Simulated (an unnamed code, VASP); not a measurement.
# PbS in two plane-wave programs, part 2 of 2

Aim: how closely do two programs agree when they are given the same cell, functional and k mesh? The cell is taken from a series of VASP runs on this material, whose earlier steps may have relaxed, scaled or displaced it; both programs get it as it stands. Valence electrons are named where the data sets of a main pair hold unlike numbers.

VASP 6.6.1 and the unnamed code.

So far. Step 3 (unnamed code: single point, LDA): The run ends at a pressure of -3.71 GPa, with forces up to 0.0052 eV/Å.

## 5. VASP: single point, LDA, spin-orbit coupling

Level of this step: LDA, spin-orbit coupling; plane waves and PAW (Pb_d, S) (VASP).

A single point takes one fixed geometry, so differences don't come from the geometry; what else differs is listed under the comparison.

INCAR

```
SYSTEM = PbS
PREC = Accurate
ENCUT = 400
EDIFF = 1E-08
NELM = 100
ISMEAR = 0
SIGMA = 0.02
LREAL = .FALSE.
ALGO = Normal
GGA = CA
LNONCOLLINEAR = .TRUE.
MAGMOM = 0 0 0 0 0 0
NBANDS = 32
GGA_COMPAT = .FALSE.
LASPH = .TRUE.
LSORBIT = .TRUE.
LORBIT = 11
LWAVE = .FALSE.
LCHARG = .FALSE.
KPAR = 4
```

POSCAR

```
PbS
1.0
    2.1126620170      1.2197459840      3.4519160000
   -2.1126620170      1.2197459840      3.4519160000
    0.0000000000     -2.4394919680      3.4519160000
Pb S
1 1
Direct
    0.0194340000      0.0194340000      0.0194340000
    0.5249640000      0.5249640000      0.5249640000
```

KPOINTS

```
Automatic mesh
0
Gamma
8 8 8
0 0 0
```

KPOINTS_OPT

```
points round the band edges
26
Reciprocal
  0.5083364800   0.5083364800   0.4833270500 1
  0.5083364800   0.5083364800   0.4833270500 1
  0.5056465552   0.5110264048   0.4833270500 1
  0.5110264048   0.5056465552   0.4833270500 1
  0.5067834512   0.5067834512   0.4864331076 1
  0.5098895088   0.5098895088   0.4802209924 1
  0.5039413640   0.5039413640   0.4789319340 1
  0.5127315960   0.5127315960   0.4877221660 1
  0.4982492619   0.5184236981   0.4833270500 1
  0.5184236981   0.4982492619   0.4833270500 1
  0.5025126219   0.5025126219   0.4949747662 1
  0.5141603381   0.5141603381   0.4716793338 1
  0.4918547952   0.4918547952   0.4668453652 1
  0.5248181648   0.5248181648   0.4998087348 1
  0.5056465552   0.5110264048   0.4833270500 1
  0.5110264048   0.5056465552   0.4833270500 1
  0.5067834512   0.5067834512   0.4864331076 1
  0.5098895088   0.5098895088   0.4802209924 1
  0.5039413640   0.5039413640   0.4789319340 1
  0.5127315960   0.5127315960   0.4877221660 1
  0.4982492619   0.5184236981   0.4833270500 1
  0.5184236981   0.4982492619   0.4833270500 1
  0.5025126219   0.5025126219   0.4949747662 1
  0.5141603381   0.5141603381   0.4716793338 1
  0.4918547952   0.4918547952   0.4668453652 1
  0.5248181648   0.5248181648   0.4998087348 1
```

PAW data sets: Pb_d and S (LDA family, release 64).

The run is started by

```
$ mpirun -np 4 vasp_ncl
```

Numbers of over 12 decimals in the logs are rounded to 6 here.

What it wrote:

```text
[... set-up lines as in an earlier step ...]
 entering main loop
       N       E                     dE             d eps       ncg     rms          rms(c)
DAV:   1     0.192435420273E+03    0.19244E+03   -0.77152E+03  7680   0.112E+03
DAV:   2     0.947119423880E+01   -0.18296E+03   -0.17431E+03  8080   0.339E+02
DAV:   3    -0.993088706568E+01   -0.19402E+02   -0.18969E+02 10024   0.130E+02
DAV:   4    -0.107271282502E+02   -0.79624E+00   -0.79518E+00  9024   0.287E+01
[...]
DAV:  13    -0.103536752770E+02    0.30116E-06   -0.17133E-06 11176   0.169E-02    0.255E-03
DAV:  14    -0.103536752964E+02   -0.19409E-07   -0.19232E-07  9832   0.330E-03    0.839E-04
DAV:  15    -0.103536752989E+02   -0.24779E-08   -0.11915E-08  7832   0.818E-04
   1 F= -.10353675E+02 E0= -.10353675E+02  d E =-.143763E-06  mag=    -0.0000    -0.0000    -0.0000
 Start KPOINTS_OPT (optional k-point list driver)
k-point batch [1-26\26]
       N       E                     dE             ncg
DAV:   1     0.280140135206E+04   -0.10100E+05     1664
DAV:   2    -0.186704803948E+04   -0.46684E+04     1768
DAV:   3    -0.235981274495E+04   -0.49276E+03     2056
DAV:   4    -0.238153216230E+04   -0.21719E+02     1992
[...]
DAV:   8    -0.238263253675E+04   -0.78020E-05     2288
DAV:   9    -0.238263253690E+04   -0.14127E-06     2288
DAV:  10    -0.238263253690E+04   -0.29750E-08     1384
```

From OUTCAR (step 5):

```text
  Total       -1.3241939     -1.3241939     -1.3153105      0.0000000     -0.0000000      0.0000000
  in kB      -39.7512945    -39.7512945    -39.4846200      0.0000000     -0.0000000      0.0000000
  external PRESSURE =     -39.6624030 kB  Pullay stress =       0.0000000 kB

 POSITION                                       TOTAL-FORCE (eV/Angst)
 -----------------------------------------------------------------------------------
      0.00000      0.00000      0.20125         0.000000      0.000000     -0.019287
      0.00000      0.00000      5.43639         0.000000      0.000000      0.019287
 -----------------------------------------------------------------------------------
    total drift:                               -0.000000      0.000000      0.000412

  FREE ENERGIE OF THE ION-ELECTRON SYSTEM (eV)
  ---------------------------------------------------
  free  energy   TOTEN  =       -10.3536752989 eV

  energy  without entropy=      -10.3536751551  energy(sigma->0) =      -10.35367523

 magnetization (x)
# of ion       s       p       d       tot
------------------------------------------
    1        0.000  -0.000   0.000  -0.000
    2        0.000   0.000   0.000   0.000
--------------------------------------------------
tot          0.000  -0.000   0.000  -0.000

 magnetization (y)
# of ion       s       p       d       tot
------------------------------------------
    1        0.000   0.000  -0.000   0.000
    2        0.000   0.000   0.000   0.000
--------------------------------------------------
tot          0.000   0.000  -0.000   0.000

 magnetization (z)
# of ion       s       p       d       tot
------------------------------------------
    1        0.000   0.000   0.000   0.000
    2        0.000   0.000   0.000   0.000
--------------------------------------------------
tot          0.000   0.000   0.000   0.000

[... 1 part as in an earlier step ...]

[... 2 further parts left out ...]
[key lines of the parts left out:]
E-fermi :   5.2205
```

VASP adds spin-orbit coupling inside the spheres on scalar-relativistic partial waves, which describe the 6p1/2 states imperfectly, so such gaps can be off by a tenth of an eV or more.

## 6. The unnamed code: single point, LDA, spin-orbit coupling

The same cell, functional (in two slightly different forms), mesh and smearing now go to the unnamed code, which takes its cutoff from its data sets.

The cell is taken from a series of VASP runs on this material, whose earlier steps may have relaxed, scaled or displaced it; both programs get it as it stands.

input.yaml

```yaml
crystal:
  lattice:
    - [2.112662017, 1.219745984, 3.451916]
    - [-2.112662017, 1.219745984, 3.451916]
    - [0.0, -2.439491968, 3.451916]
  atoms:
    - { symbol: Pb, position: [0.019434, 0.019434, 0.019434] }
    - { symbol: S, position: [0.524964, 0.524964, 0.524964] }
hamiltonian:
  xc: lda
  pseudopotentials: { kind: paw_fr }
magnetization:
  noncollinear: true
  spin_orbit: true
kpoints:
  mp_grid: { grid: [8, 8, 8] }
scf:
  occupations: { method: gaussian, width: 0.02 }
  n_extra_bands: 8
output:
  forces: true
  stress: true
  eigenvalues: true
```

The run is started by

```
$ dft run input.yaml --threads 2 --pin off --max-ram 4608MiB --backend cpu --events-out ev --progress --plain --runs-dir out
```

What it wrote:

```text
[...]
non-collinear run that drives no moment, with spin-orbit: no starting moment large enough to seed its density (crystal.atoms[].spin), no starting occupations that ask for one, no magnetisation constraint and no magnetic field, so the semilocal B_xc is pinned to zero
Crystal: 2 atoms, lattice volume = 53.372 Å³
Basis set: ecut = 420 eV, 1037 PW (Γ)
[...]
k-point 0: bands = [... 16 lower, 5.7528, 5.7528, 5.7555, 5.7555, 11.0065, 11.0065, 13.4726, 13.4726, ... 4 higher]
  k-point 1: bands = [... 16 lower, 5.7858, 5.7859, 5.9848, 6.0058, 10.3928, 10.4521, 12.1978, 12.3039, ... 4 higher]
  k-point 2: bands = [... 16 lower, 5.8765, 5.8766, 6.5316, 6.5729, 9.2930, 9.3331, 10.7075, 10.7843, ... 4 higher]
  k-point 64: bands = [... 16 lower, 6.0560, 6.0560, 7.5052, 7.5052, 7.7678, 7.7678, 9.2694, 9.2694, ... 4 higher]
[key lines of the parts left out:]
SCF converged after 7 iterations
Magnetization: |M| = 0.0000 μB,  M = (+0.0000, +0.0000, +0.0000) μB
Free energy (F): -12509.581926 eV
Fermi energy:    7.639550 eV
P = ⅓ Tr σ = -4.1252 GPa (-41.252 kbar)
```

The job ended after 18 s (2 threads of Arm Neoverse N1, shared host; peak memory 0.52 GiB).

The run ends at a pressure of -4.13 GPa, with forces up to 0.022 eV/Å.

## 7. Side by side

What differs besides the data sets and the points named for the pairs above, as far as they apply: spin-orbit coupling enters by fully relativistic files in the unnamed code and inside the spheres in VASP. Total energies have different zeros and are not compared.

Compared:

```csv
quantity,unnamed code,VASP,difference
pressure (GPa),-4.13,-3.97,-0.16
gap as sampled (VASP's with further points off the mesh) (eV),0.157,0.059,+0.098
```

The largest component of a force difference here is 2 meV/Å.

## 8. Further runs

Further runs change the set-up of one program: the unnamed code's method, potentials or start, or VASP's data sets, cutoff or form of LDA. The table gives the unnamed code less VASP for each quantity, since a change that brings one quantity closer may part another.

```csv
run,r.m.s. force difference (meV/Å),pressure (GPa),gap as sampled (VASP's with further points off the mesh) (eV)
as above,1.3,-0.16,0.098
cores kept as stored,1.0,-0.13,0.10
The unnamed code's larger PAW set (cutoff 700 eV),1.2,-0.14,0.095
```

Wall times of the further runs, in the table's order: the unnamed code 18 s and the unnamed code 50 s, on 2 threads of Arm Neoverse N1, shared host.

## 9. The unnamed code: band structure, LDA

Levels along a path test the potential and the projectors away from the mesh points. The cell compared in this pair holds 53.64 Å³, against 53.37 Å³ for the pair before.

The cell is taken from a series of VASP runs on this material, whose earlier steps may have relaxed, scaled or displaced it; both programs get it as it stands.

input.yaml

```yaml
crystal:
  lattice:
    - [2.112662017, 1.219745984, 3.46917558]
    - [-2.112662017, 1.219745984, 3.46917558]
    - [0.0, -2.439491968, 3.46917558]
  atoms:
    - { symbol: Pb, position: [0.0167920322, 0.0167920322, 0.0167920322] }
    - { symbol: S, position: [0.5276059678, 0.5276059678, 0.5276059678] }
hamiltonian:
  xc: lda
  pseudopotentials: { kind: paw }
kpoints:
  mp_grid: { grid: [8, 8, 8] }
  band_path:
    path:
      - [0.0, 0.0, 0.0]
      - [0.13333, 0.0, 0.0]
      - [0.3, 0.0, 0.0]
      - [0.46667, 0.0, 0.0]
      - [0.5, 0.0, 0.0]
      - [0.5, 0.04982, -0.04982]
      - [0.5, 0.13284, -0.13284]
      - [0.5, 0.21587, -0.21587]
      - [0.71746, 0.5, 0.28254]
      - [0.63382, 0.5, 0.36618]
      - [0.55018, 0.5, 0.44982]
      - [0.46667, 0.46667, 0.46667]
      - [0.3, 0.3, 0.3]
      - [0.13333, 0.13333, 0.13333]
      - [0.0, 0.0, 0.0]
      - [0.12485, 0.0, -0.12485]
      - [0.22472, 0.0, -0.22472]
      - [0.34957, 0.0, -0.34957]
      - [0.60037, 0.39963, 0.0]
      - [0.55855, 0.44145, 0.0]
      - [0.51673, 0.48327, 0.0]
      - [0.51673, 0.51673, 0.03321]
      - [0.55855, 0.55855, 0.11624]
      - [0.60037, 0.60037, 0.19926]
      - [0.6171, 0.6171, 0.26581]
      - [0.57528, 0.57528, 0.34945]
      - [0.53346, 0.53346, 0.43309]
      - [0.5, 0.0, 0.0]
      - [0.58364, 0.12485, 0.12485]
      - [0.66728, 0.24969, 0.24969]
      - [0.75092, 0.37454, 0.37454]
    npoints: 1
scf:
  occupations: { method: gaussian, width: 0.02 }
  n_extra_bands: 7
output:
  forces: true
  stress: true
  eigenvalues: true
```

What it wrote:

```text
[...]
Crystal: 2 atoms, lattice volume = 53.639 Å³
Basis set: ecut = 420 eV, 1055 PW (Γ)
Bands: 17, of which v1, the nominal top of the filled ones, is band 10 counted from 1 (9 counted from 0)
Symmetry: 6 space group operations
[...]
k-points: 65 of 512 (time reversal used)
[...]
k-point 0: bands = [... 6 lower, 1.5333, 5.6746, 5.6840, 5.6840, 12.5722, 12.6627, 12.6627, 14.4521, ... 3 higher]
  k-point 1: bands = [... 6 lower, 1.1293, 5.7121, 5.7205, 5.9721, 11.4772, 11.9673, 11.9679, 14.2719, ... 3 higher]
  k-point 2: bands = [... 6 lower, 0.2314, 5.8213, 5.8251, 6.5529, 9.9224, 10.8203, 10.8357, 14.4297, ... 3 higher]
  k-point 64: bands = [... 6 lower, -1.0766, 6.0609, 6.0609, 7.5213, 8.1540, 9.6344, 9.6344, 16.1010, ... 3 higher]
[key lines of the parts left out:]
SCF converged after 6 iterations
Free energy (F): -12472.906503 eV
Fermi energy:    7.818337 eV
P = ⅓ Tr σ = -3.8217 GPa (-38.217 kbar)
```

The job ended after 7.1 s (2 threads; peak memory 0.34 GiB).

## 10. VASP: band structure, LDA

The same cell, functional (in two slightly different forms), mesh and smearing now go to VASP, with its own data sets.

INCAR

```
SYSTEM = PbS
PREC = Accurate
ENCUT = 400
EDIFF = 1E-06
NELM = 100
ISMEAR = 0
SIGMA = 0.02
LREAL = .FALSE.
ALGO = Normal
GGA = CA
NBANDS = 22
LORBIT = 11
LWAVE = .FALSE.
LCHARG = .FALSE.
KPAR = 4
ISIF = 2
```

POSCAR

```
PbS
1.0
    2.1126620170      1.2197459840      3.4691755800
   -2.1126620170      1.2197459840      3.4691755800
    0.0000000000     -2.4394919680      3.4691755800
Pb S
1 1
Direct
    0.0167920322      0.0167920322      0.0167920322
    0.5276059678      0.5276059678      0.5276059678
```

KPOINTS is that of step 5.

KPOINTS_OPT

```
Line mode
16
Line-mode
Reciprocal
  0.00000000   0.00000000   0.00000000 GAMMA
  0.50000000   0.00000000   0.00000000 L

  0.50000000   0.00000000   0.00000000 L
  0.50000000   0.24907952  -0.24907952 B1

  0.75092048   0.50000000   0.24907952 B
  0.50000000   0.50000000   0.50000000 Z

  0.50000000   0.50000000   0.50000000 Z
  0.00000000   0.00000000   0.00000000 GAMMA

  0.00000000   0.00000000   0.00000000 GAMMA
  0.37453976   0.00000000  -0.37453976 X

  0.62546024   0.37453976   0.00000000 Q
  0.50000000   0.50000000   0.00000000 F

  0.50000000   0.50000000   0.00000000 F
  0.62546024   0.62546024   0.24907952 P1

  0.62546024   0.62546024   0.24907952 P1
  0.50000000   0.50000000   0.50000000 Z

  0.50000000   0.00000000   0.00000000 L
  0.75092048   0.37453976   0.37453976 P
```

The run is started by

```
$ mpirun -np 4 vasp_std
```

What it wrote:

```text
[... set-up lines as in an earlier step ...]
 entering main loop
       N       E                     dE             d eps       ncg     rms          rms(c)
DAV:   1     0.155481576756E+03    0.15548E+03   -0.78092E+03  2888   0.812E+02
DAV:   2     0.248769360440E+01   -0.15299E+03   -0.14360E+03  3004   0.253E+02
DAV:   3    -0.100687768093E+02   -0.12556E+02   -0.12441E+02  3566   0.766E+01
DAV:   4    -0.104137418913E+02   -0.34497E+00   -0.34466E+00  3442   0.130E+01
[...]
DAV:  10    -0.995339344840E+01   -0.33712E-04   -0.18116E-04  3298   0.597E-02    0.804E-02
DAV:  11    -0.995338539849E+01    0.80499E-05   -0.23983E-05  3584   0.344E-02    0.115E-02
DAV:  12    -0.995338535916E+01    0.39330E-07   -0.60134E-07  2304   0.544E-03
   1 F= -.99533854E+01 E0= -.99533854E+01  d E =-.579487E-28
 Start KPOINTS_OPT (optional k-point list driver)
k-point batch [1-65\144]
       N       E                     dE             ncg
DAV:   1     0.347791183626E+04   -0.22197E+05     2874
DAV:   2    -0.659859854456E+04   -0.10077E+05     3060
DAV:   3    -0.743004869988E+04   -0.83145E+03     3520
DAV:   4    -0.745228231483E+04   -0.22234E+02     3436
DAV:   5    -0.745308762652E+04   -0.80531E+00     3934
DAV:   6    -0.745311716113E+04   -0.29535E-01     3804
DAV:   7    -0.745311797639E+04   -0.81526E-03     4122
DAV:   8    -0.745311798242E+04   -0.60277E-05     2758
DAV:   9    -0.745311798290E+04   -0.48185E-06     2450
[...]
k-point batch [131-144\144]
       N       E                     dE             ncg
DAV:   1     0.303213697640E+05   -0.72603E+04      616
DAV:   2     0.282479019249E+05   -0.20735E+04      642
DAV:   3     0.280843678427E+05   -0.16353E+03      800
DAV:   4     0.280800746999E+05   -0.42931E+01      748
DAV:   5     0.280799170510E+05   -0.15765E+00      850
DAV:   6     0.280799105755E+05   -0.64755E-02      820
DAV:   7     0.280799103075E+05   -0.26797E-03      894
DAV:   8     0.280799103064E+05   -0.11083E-05      632
DAV:   9     0.280799103063E+05   -0.88527E-07      512
```

From OUTCAR (step 10):

```text
  Total       -1.2607725     -1.2607725     -1.2799538      0.0000000     -0.0000000      0.0000000
  in kB      -37.6591364    -37.6591364    -38.2320787      0.0000000     -0.0000000      0.0000000
  external PRESSURE =     -37.8501172 kB  Pullay stress =       0.0000000 kB

 POSITION                                       TOTAL-FORCE (eV/Angst)
 -----------------------------------------------------------------------------------
      0.00000      0.00000      0.17476         0.000000      0.000000     -0.001376
      0.00000      0.00000      5.49107         0.000000     -0.000000      0.001376
 -----------------------------------------------------------------------------------
    total drift:                               -0.000000     -0.000000      0.000525

  FREE ENERGIE OF THE ION-ELECTRON SYSTEM (eV)
  ---------------------------------------------------
  free  energy   TOTEN  =        -9.9533853592 eV

  energy  without entropy=       -9.9533853592  energy(sigma->0) =       -9.95338536

[... 3 further parts left out ...]
[key lines of the parts left out:]
E-fermi :   5.3227
```

The run ends at a pressure of -3.79 GPa, with forces up to 0.0014 eV/Å.

## 11. Differences

The two programs side by side:

```csv
quantity,unnamed code,VASP,difference
pressure (GPa),-3.82,-3.79,-0.04
gap over the path points (eV),0.388,0.368,+0.020
```

Levels at points of the path, from each program's valence-band top (eV; 4 filled, then empty):

```csv
k (reciprocal lattice),unnamed code,VASP
0.000 0.000 0.000,-6.09 -1.95 -1.94 -1.94 4.95 5.04 5.04,-6.06 -1.98 -1.97 -1.97 4.93 5.02 5.02
0.133 0.000 0.000,-6.54 -1.91 -1.90 -1.62 3.75 4.27 4.27,-6.52 -1.94 -1.93 -1.64 3.73 4.25 4.25
0.300 0.000 0.000,-7.78 -1.75 -1.74 -0.83 1.76 2.79 2.81,-7.76 -1.77 -1.77 -0.84 1.75 2.78 2.80
0.467 0.000 0.000,-8.69 -1.60 -1.60 -0.07 0.48 2.01 2.04,-8.67 -1.63 -1.63 -0.08 0.46 1.99 2.03
0.500 0.000 0.000,-8.72 -1.59 -1.59 0.00 0.39 1.98 2.02,-8.71 -1.62 -1.62 0.00 0.37 1.97 2.00
0.500 0.050 -0.050,-8.66 -2.07 -1.74 -0.43 0.78 2.19 2.64,-8.65 -2.10 -1.77 -0.43 0.76 2.17 2.63
0.500 0.133 -0.133,-8.34 -3.37 -2.91 -0.90 1.62 3.51 4.11,-8.32 -3.40 -2.93 -0.91 1.60 3.50 4.09
0.500 0.216 -0.216,-7.95 -4.13 -4.01 -0.89 2.10 4.54 4.62,-7.93 -4.16 -4.04 -0.91 2.08 4.52 4.59
0.717 0.500 0.283,-7.94 -4.13 -4.03 -0.88 2.11 4.55 4.60,-7.92 -4.17 -4.05 -0.90 2.10 4.53 4.58
0.634 0.500 0.366,-8.32 -3.37 -2.93 -0.86 1.63 3.56 4.10,-8.30 -3.40 -2.96 -0.87 1.61 3.54 4.08
```

The largest component of a force difference here is 3 meV/Å. Among the levels compared at these points, filled levels agree within 30 meV and empty ones within 28 meV. The unnamed code's pressure holds a Pulay correction of 0.02 GPa; VASP's holds none.

## 12. What the set-up changes

Further runs change the set-up of one program: the unnamed code's method, potentials or start, or VASP's data sets, cutoff or form of LDA. The table gives the unnamed code less VASP for each quantity, since a change that brings one quantity closer may part another.

```csv
run,r.m.s. force difference (meV/Å),pressure (GPa),gap over the path points (eV)
as above,1.9,-0.037,0.020
The unnamed code's all-electron LAPW method,1.8,-0.024,0.017
```

The further unnamed-code run took 32 s on 2 threads of Arm Neoverse N1, shared host.

## 13. Summary of results

```json
{"difference in gap as sampled (VASP's with further points off the mesh) (single point, LDA)": "0.022 eV", "difference in gap as sampled (VASP's with further points off the mesh) (single point, LDA, spin-orbit coupling)": "0.098 eV", "largest difference of a filled level at the path points (band structure, LDA)": "30 meV"}
```

The difference in gap as sampled (VASP's with further points off the mesh) is 0.098 eV (single point, LDA, spin-orbit coupling), beyond the 0.08 eV picked in this series as the mark of a large difference. For single point, LDA, spin-orbit coupling, no further run moves any of the tabulated differences by more than a quarter of its size. Band structure, LDA, the unnamed code's all-electron LAPW method: the difference in pressure goes from -0.037 to -0.024 GPa. 4 further pairs of this series are not shown here. Such differences can come from data sets, numerical settings and the points named under the comparisons, not from the functional's error against experiment.

## Going back: two gaps read on unlike k points

Besides its 8×8×8 mesh, VASP's effective-mass run in step 5 was given 26 more k points in KPOINTS_OPT, and its gap of 0.059 eV was read over all of them. It found its valence top at (0.508, 0.508, 0.483) and its conduction bottom at (0.508, 0.508, 0.483), off the mesh. The unnamed code's gap is read on the mesh alone, so a comparison of the two mixes the programs' difference with one of sampling.

Below, "first run" is VASP's effective-mass run in step 5. The rerun leaves KPOINTS_OPT out, so that both programs see the same points.

Started by `mpirun -np 4 vasp_ncl`, the last run ends with:

```text
DAV:  13    -0.103536752767E+02    0.30111E-06   -0.17133E-06 11176   0.169E-02    0.255E-03
DAV:  14    -0.103536752960E+02   -0.19347E-07   -0.19232E-07  9832   0.330E-03    0.839E-04
DAV:  15    -0.103536752985E+02   -0.25047E-08   -0.11916E-08  7832   0.818E-04
   1 F= -.10353675E+02 E0= -.10353675E+02  d E =-.143763E-06  mag=    -0.0000    -0.0000    -0.0000
```

The runs side by side:

| run | k mesh | extra k points | gap (eV) |
| --- | --- | --- | --- |
| first run | 8×8×8 | 26 | 0.059 |
| the same again | 8×8×8 | 26 | 0.059 |
| rerun | 8×8×8 | 0 | 0.105 |

The first run was on 4 MPI ranks of AMD EPYC 9R45 (Zen 5), shared host. The later ones used another build of VASP 6.6.1, on AMD EPYC (Zen 3 and Zen 4) in virtual machines on shared hosts, so their times compare only roughly.

On the mesh alone VASP's gap is 0.105 eV. The first run's 0.059 eV is the better estimate of the gap itself, since it saw more of the zone, but only the rerun's can be set beside the unnamed code's (differences are the unnamed code less VASP):

| gap (eV) | unnamed code | VASP, first | VASP, rerun | difference, first | difference, rerun |
| --- | --- | --- | --- | --- | --- |
| LDA with spin-orbit coupling effective-mass run (step 5), the unnamed code on PAW | 0.157 | 0.059 | 0.105 | +0.098 | +0.052 |

For this pair, the last column replaces the difference in the gap given above, and any verdict drawn from it. Differences of the unnamed code's other runs from the same VASP gap shift by the same amount.

[Lines on the potential files, build, host, timing and source positions are cut from VASP's logs without a mark.]

[Logs are printed without paths, hosts, clocks, repeated set-up lines and the standing remarks that a program may print on its own settings, such as how far it seeks lower states.]

[Hosts, paths, dates, database ids (printed as entryN), source tags and the programs' standing remarks are cut or masked in the printed files.]

[VASP runs that did not converge can be left out without a line of their own.]
